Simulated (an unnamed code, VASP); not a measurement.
# Cross-check of W2CF2 between VASP and the unnamed code, part 2 of 2

One calculation is typed for both programs; each brings its own data sets. How far apart do they land? The cell is taken from a series of runs on this material, whose earlier steps may have relaxed, scaled, displaced or heated it; both programs get it as it stands.

VASP 6.6.1 and the unnamed code.

So far: Starting point; the unnamed code: zone-centre phonons, PBE; VASP: zone-centre phonons, PBE.

## 3. VASP: zone-centre phonons, PBE (continued)

Level of this step: PBE, no spin polarisation; plane waves and PAW (C, W, F) (VASP).

Numbers of over 12 decimals in the logs are rounded to 6 here.

Parts of OUTCAR (step 3):

```text
ion  position               nearest neighbor table
   1  0.000  0.000  0.280-   3 2.15   2 2.15   3 2.15   2 2.15   3 2.15   2 2.15
   2  0.333  0.667  0.320-   1 2.15   1 2.15   1 2.15   4 2.28   4 2.28   4 2.28   3 3.23   3 3.23
                             3 3.23
   3  0.667  0.333  0.241-   1 2.15   1 2.15   1 2.15   5 2.28   5 2.28   5 2.28   2 3.23   2 3.23
                             2 3.23
   4  0.667  0.333  0.364-   2 2.28   2 2.28   2 2.28
   5  0.333  0.667  0.197-   3 2.28   3 2.28   3 2.28

  LATTYP: Found a hexagonal cell.
 ALAT       =     2.8473259017
 C/A-ratio  =    12.5210814703

 Subroutine GETGRP returns: Found 12 space group operations
 (whereof  6 operations were pure point group operations)

The static configuration has the point symmetry C_3v.
 The point group associated with its full space group is D_3d.

 Found     37 irreducible k-points:

   k-points           NKPTS =     37   k-points in BZ     NKDIM =     37   number of bands    NBANDS=     21

   dimension x,y,z NGX =    24 NGY =   24 NGZ =  288
   dimension x,y,z NGXF=    48 NGYF=   48 NGZF=  576

   ENCUT  =  600.0 eV  44.10 Ry    6.64 a.u.   5.69  5.69 71.21*2*pi/ulx,y,z

   NELECT =      30.0000    total number of electrons

 k-points in reciprocal lattice and weights: Automatic mesh
   0.00000000  0.00000000  0.00000000       0.003
   0.05555556 -0.00000000  0.00000000       0.019
   0.11111111 -0.00000000  0.00000000       0.019
   0.16666667 -0.00000000  0.00000000       0.019
   0.22222222 -0.00000000  0.00000000       0.019
   0.27777778  0.00000000  0.00000000       0.019
   0.33333333 -0.00000000  0.00000000       0.019
   0.38888889 -0.00000000  0.00000000       0.019
   0.44444444 -0.00000000  0.00000000       0.019
[...]
0.33333333  0.27777778  0.00000000       0.037
   0.33333333  0.33333333  0.00000000       0.006

 dipolmoment           0.000000      0.000000      0.000000 electrons x Angstroem

 average (electrostatic) potential at core
       1 -58.4235       2 -49.7658       3 -49.7658       4 -84.3050       5 -84.3050

 Eigenvectors and eigenvalues of the dynamical matrix
 ----------------------------------------------------

   1 f  =   21.313166 THz   133.914569 2PiTHz  710.930678 cm-1    88.144130 meV
             X         Y         Z           dx          dy          dz
      0.000000  0.000000 10.000000     0.000000   -0.000000   -0.529517
     -0.000000  1.643904 11.392308    -0.000000    0.000000    0.039138
      1.423663  0.821952  8.607692    -0.000000    0.000000    0.039138
      1.423663  0.821952 12.973524    -0.000000    0.000000    0.598560
     -0.000000  1.643904  7.026476    -0.000000    0.000000    0.598560

   2 f  =   18.312767 THz   115.062506 2PiTHz  610.848142 cm-1    75.735483 meV
             X         Y         Z           dx          dy          dz
      0.000000  0.000000 10.000000    -0.000000   -0.000000    0.785127
     -0.000000  1.643904 11.392308     0.000000    0.000000   -0.244581
      1.423663  0.821952  8.607692     0.000000    0.000000   -0.244581
      1.423663  0.821952 12.973524     0.000000   -0.000000    0.363274
     -0.000000  1.643904  7.026476     0.000000    0.000000    0.363274

   3 f  =   15.652421 THz    98.347063 2PiTHz  522.108572 cm-1    64.733184 meV
             X         Y         Z           dx          dy          dz
      0.000000  0.000000 10.000000     0.829895   -0.507142    0.000000
     -0.000000  1.643904 11.392308    -0.066011    0.040339   -0.000000
      1.423663  0.821952  8.607692    -0.066011    0.040339    0.000000
      1.423663  0.821952 12.973524    -0.123817    0.075664    0.000000
     -0.000000  1.643904  7.026476    -0.123817    0.075664   -0.000000

   4 f  =   15.652421 THz    98.347063 2PiTHz  522.108572 cm-1    64.733184 meV
             X         Y         Z           dx          dy          dz
      0.000000  0.000000 10.000000     0.507142    0.829895    0.000000
     -0.000000  1.643904 11.392308    -0.040339   -0.066011    0.000000
      1.423663  0.821952  8.607692    -0.040339   -0.066011   -0.000000
      1.423663  0.821952 12.973524    -0.075664   -0.123817   -0.000000
     -0.000000  1.643904  7.026476    -0.075664   -0.123817    0.000000

   5 f  =   13.209285 THz    82.996386 2PiTHz  440.614321 cm-1    54.629189 meV
             X         Y         Z           dx          dy          dz
      0.000000  0.000000 10.000000     0.000000    0.000000    0.000000
     -0.000000  1.643904 11.392308    -0.000000   -0.000000   -0.212689
      1.423663  0.821952  8.607692    -0.000000   -0.000000    0.212689
      1.423663  0.821952 12.973524    -0.000000   -0.000000    0.674361
     -0.000000  1.643904  7.026476     0.000000    0.000000   -0.674361

   6 f  =    4.480348 THz    28.150854 2PiTHz  149.448310 cm-1    18.529221 meV
             X         Y         Z           dx          dy          dz
      0.000000  0.000000 10.000000     0.000000    0.000000    0.000000
     -0.000000  1.643904 11.392308    -0.000000   -0.000000    0.674361
      1.423663  0.821952  8.607692     0.000000    0.000000   -0.674361
      1.423663  0.821952 12.973524    -0.000000   -0.000000    0.212689
     -0.000000  1.643904  7.026476     0.000000    0.000000   -0.212689

   7 f  =    3.010237 THz    18.913880 2PiTHz  100.410712 cm-1    12.449336 meV
             X         Y         Z           dx          dy          dz
      0.000000  0.000000 10.000000    -0.000000   -0.000000   -0.000000
     -0.000000  1.643904 11.392308    -0.310480    0.189736   -0.000000
      1.423663  0.821952  8.607692     0.310480   -0.189736    0.000000
      1.423663  0.821952 12.973524    -0.517348    0.316154   -0.000000
     -0.000000  1.643904  7.026476     0.517348   -0.316154   -0.000000

   8 f  =    3.010237 THz    18.913880 2PiTHz  100.410712 cm-1    12.449336 meV
             X         Y         Z           dx          dy          dz
      0.000000  0.000000 10.000000     0.000000    0.000000    0.000000
     -0.000000  1.643904 11.392308    -0.189736   -0.310480   -0.000000
      1.423663  0.821952  8.607692     0.189736    0.310480    0.000000
      1.423663  0.821952 12.973524    -0.316154   -0.517348   -0.000000
     -0.000000  1.643904  7.026476     0.316154    0.517348    0.000000

   9 f  =    2.305579 THz    14.486378 2PiTHz   76.905825 cm-1     9.535103 meV
             X         Y         Z           dx          dy          dz
      0.000000  0.000000 10.000000    -0.000000    0.000000    0.000000
     -0.000000  1.643904 11.392308    -0.517359    0.316136    0.000000
      1.423663  0.821952  8.607692     0.517359   -0.316136    0.000000
      1.423663  0.821952 12.973524     0.310487   -0.189725    0.000000
     -0.000000  1.643904  7.026476    -0.310487    0.189725    0.000000

  10 f  =    2.305579 THz    14.486378 2PiTHz   76.905825 cm-1     9.535103 meV
             X         Y         Z           dx          dy          dz
      0.000000  0.000000 10.000000     0.000000    0.000000    0.000000
     -0.000000  1.643904 11.392308     0.316136    0.517359   -0.000000
      1.423663  0.821952  8.607692    -0.316136   -0.517359    0.000000
      1.423663  0.821952 12.973524    -0.189725   -0.310487   -0.000000
     -0.000000  1.643904  7.026476     0.189725    0.310487    0.000000

  11 f  =    0.038287 THz     0.240562 2PiTHz    1.277107 cm-1     0.158341 meV
             X         Y         Z           dx          dy          dz
      0.000000  0.000000 10.000000    -0.148499    0.075479    0.000000
     -0.000000  1.643904 11.392308    -0.594731    0.302291    0.000000
      1.423663  0.821952  8.607692    -0.594731    0.302291    0.000000
      1.423663  0.821952 12.973524    -0.180595    0.091793    0.000000
     -0.000000  1.643904  7.026476    -0.180595    0.091793    0.000000

  12 f  =    0.038287 THz     0.240562 2PiTHz    1.277107 cm-1     0.158341 meV
             X         Y         Z           dx          dy          dz
      0.000000  0.000000 10.000000    -0.075479   -0.148499   -0.000000
     -0.000000  1.643904 11.392308    -0.302291   -0.594731   -0.000000
      1.423663  0.821952  8.607692    -0.302291   -0.594731   -0.000000
      1.423663  0.821952 12.973524    -0.091793   -0.180595    0.000000
     -0.000000  1.643904  7.026476    -0.091793   -0.180595   -0.000000

  13 f/i=    2.382665 THz    14.970723 2PiTHz   79.477135 cm-1     9.853904 meV
             X         Y         Z           dx          dy          dz
      0.000000  0.000000 10.000000    -0.084607   -0.138468   -0.000000
     -0.000000  1.643904 11.392308     0.115333    0.188755   -0.000000
      1.423663  0.821952  8.607692     0.115333    0.188755   -0.000000
      1.423663  0.821952 12.973524    -0.345028   -0.564676    0.000000
     -0.000000  1.643904  7.026476    -0.345028   -0.564676   -0.000000

  14 f/i=    2.382665 THz    14.970723 2PiTHz   79.477135 cm-1     9.853904 meV
             X         Y         Z           dx          dy          dz
      0.000000  0.000000 10.000000     0.138468   -0.084607   -0.000000
     -0.000000  1.643904 11.392308    -0.188755    0.115333   -0.000000
      1.423663  0.821952  8.607692    -0.188755    0.115333   -0.000000
      1.423663  0.821952 12.973524     0.564676   -0.345028   -0.000000
     -0.000000  1.643904  7.026476     0.564676   -0.345028   -0.000000

  15 f/i=    4.800320 THz    30.161300 2PiTHz  160.121439 cm-1    19.852519 meV
             X         Y         Z           dx          dy          dz
      0.000000  0.000000 10.000000     0.000000    0.000000   -0.321228
     -0.000000  1.643904 11.392308    -0.000000   -0.000000   -0.662305
      1.423663  0.821952  8.607692    -0.000000   -0.000000   -0.662305
      1.423663  0.821952 12.973524     0.000000    0.000000   -0.098781
     -0.000000  1.643904  7.026476     0.000000    0.000000   -0.098781

 ELASTIC MODULI CONTR FROM IONIC RELAXATION (kBar)
 Direction    XX          YY          ZZ          XY          YZ          ZX
 --------------------------------------------------------------------------------
 XX        -341.9008   -200.2374   -455.7394      0.0000    132.6974     -0.0000
 YY        -200.2374   -341.9008   -455.7394      0.0000   -132.6974      0.0000
 ZZ        -455.7394   -455.7394   -943.9825      0.0000     -0.0000     -0.0000
 XY           0.0000      0.0000      0.0000    -70.8317      0.0000    126.7503
 YZ         132.6974   -132.6974     -0.0000      0.0000   -249.6854      0.0000
 ZX          -0.0000      0.0000     -0.0000    126.7503      0.0000   -232.6962
 --------------------------------------------------------------------------------

 vacuum level on the upper side and lower side of the slab         2.754         2.754
```

This run has no spin polarisation, so a moment on W, if there is one, isn't seen. The data set W keeps the semicore shell frozen, which is cheaper and a little less accurate.

## 4. Side by side

Known differences besides the potentials themselves: the unnamed code cuts the interaction across the vacuum, VASP repeats the sheet with a dipole correction (LDIPOL); the data sets hold 46 valence electrons in the unnamed code (on its PAW soft_1 files) and 30 in VASP; the cutoff is 420 eV in the unnamed code and 600 eV in VASP. Total energies have different zeros and are not compared.

Compared:

| quantity | unnamed code | VASP | difference |
| --- | --- | --- | --- |
| frequency 14 of the sorted lists (cm⁻¹) | 515.0 | 610.8 | -95.8 |

That frequency is where the two lists differ most. Here are all the zone-centre modes by rising frequency (cm⁻¹; imaginary ones negative). Three are rigid translations and should lie at zero:

| program | modes |
| --- | --- |
| unnamed code | -79.7, -79.7, 0.0, 0.0, 0.0, 76.3, 76.3, 101.2, 101.2, 147.1, 439.2, 446.9, 515.0, 515.0, 700.5 |
| VASP | -160.1, -79.5, -79.5, 1.3, 1.3, 76.9, 76.9, 100.4, 100.4, 149.4, 440.6, 522.1, 522.1, 610.8, 710.9 |

Not compared: the zone-centre modes one by one (VASP has an acoustic mode far from zero). Where the cell holds vacuum, a pressure given here is an average over it and none of the material.

## 5. Outcome

| Property | Result |
| --- | --- |
| difference in frequency 14 of the sorted lists (zone-centre phonons, PBE) | -96 cm⁻¹ |

**Reading.** The difference in frequency 14 of the sorted lists is -96 cm⁻¹ (zone-centre phonons, PBE). The data sets hold unlike numbers of valence electrons (46 in the unnamed code and 30 in VASP), so part of the differences may come from the potentials. What causes the difference of the zone-centre phonons, PBE pair stays open here. How closely two codes agree says nothing of how well the functional describes the real material.

## Going back: the dipole correction in a response run

The input of VASP's phonon run of W2CF2 at PBE combines linear response (IBRION = 8) with the dipole correction (LDIPOL). VASP doesn't warn of that, but in this version the combination can spoil the modes that move atoms along the normal. The modes show it: a free slab can be moved in any direction at no cost, so three of them must be zero, yet only two lie within 10 cm⁻¹ of zero.

The rerun leaves the dipole correction out. Changes to INCAR:

```diff
-LDIPOL = .TRUE.
-IDIPOL = 3
-DIPOL = 0.5 0.5 0.28
-LVHAR = .TRUE.
-KPAR = 2
+KPAR = 16
```

KPAR shares the k points among the ranks. The runs side by side:

| run | LDIPOL |
| --- | --- |
| first run | on |
| rerun | off |
| finite displacements | on |

The modes in cm⁻¹, with imaginary ones negative and each column sorted, so that a row need not be the same vibration throughout:

| no. | first run | rerun | finite displacements | unnamed code, unchanged |
| --- | --- | --- | --- | --- |
| 1 | -160.1 | -79.5 | -78.7 | -79.7 |
| 2 | -79.5 | -79.5 | -78.7 | -79.7 |
| 3 | -79.5 | -0.2 | -0.1 | 0.0 |
| 4 | 1.3 | 1.3 | 0.7 | 0.0 |
| 5 | 1.3 | 1.3 | 0.7 | 0.0 |
| 6 | 76.9 | 76.9 | 78.2 | 76.3 |
| 7 | 76.9 | 76.9 | 78.2 | 76.3 |
| 8 | 100.4 | 100.4 | 102.0 | 101.2 |
| 9 | 100.4 | 100.4 | 102.0 | 101.2 |
| 10 | 149.4 | 148.1 | 148.0 | 147.1 |
| 11 | 440.6 | 438.3 | 438.9 | 439.2 |
| 12 | 522.1 | 470.0 | 447.1 | 446.9 |
| 13 | 522.1 | 522.1 | 521.4 | 515.0 |
| 14 | 610.8 | 522.1 | 521.4 | 515.0 |
| 15 | 710.9 | 710.3 | 712.8 | 700.5 |

Finite displacements (IBRION = 6) are an independent check, and do work with the dipole correction. Row by row, the rerun and that check differ most at no. 12 (470.0 against 447.1 cm⁻¹). Where the two methods differ, the frequency stays in doubt. The first run was on 2 MPI ranks of Intel Xeon Platinum 8375C at 2.90GHz (Ice Lake), shared host. The new runs used another build of VASP 6.6.1, on 16 MPI ranks of AMD EPYC (Zen 3) in a virtual machine, shared host.

Row by row, the first run and the rerun differ most at no. 1 (-160.1 against -79.5 cm⁻¹), no. 3 (-79.5 against -0.2 cm⁻¹) and no. 14 (610.8 against 522.1 cm⁻¹). Row by row, the rerun and the unnamed code differ most at no. 12 (470.0 against 446.9 cm⁻¹). The new values replace the first ones. The other numbers above are still those of the first settings.

[Lines on the potential files, build, host, timing and source positions are cut from VASP's logs without a mark.]

[Logs are printed without paths, hosts, clocks, repeated set-up lines and the standing remarks that a program may print on its own settings, such as how far it seeks lower states.]

[Hosts, paths, dates, database ids (printed as entryN), source tags and the programs' standing remarks are cut or masked in the printed files.]

[VASP runs that did not converge can be left out without a line of their own.]
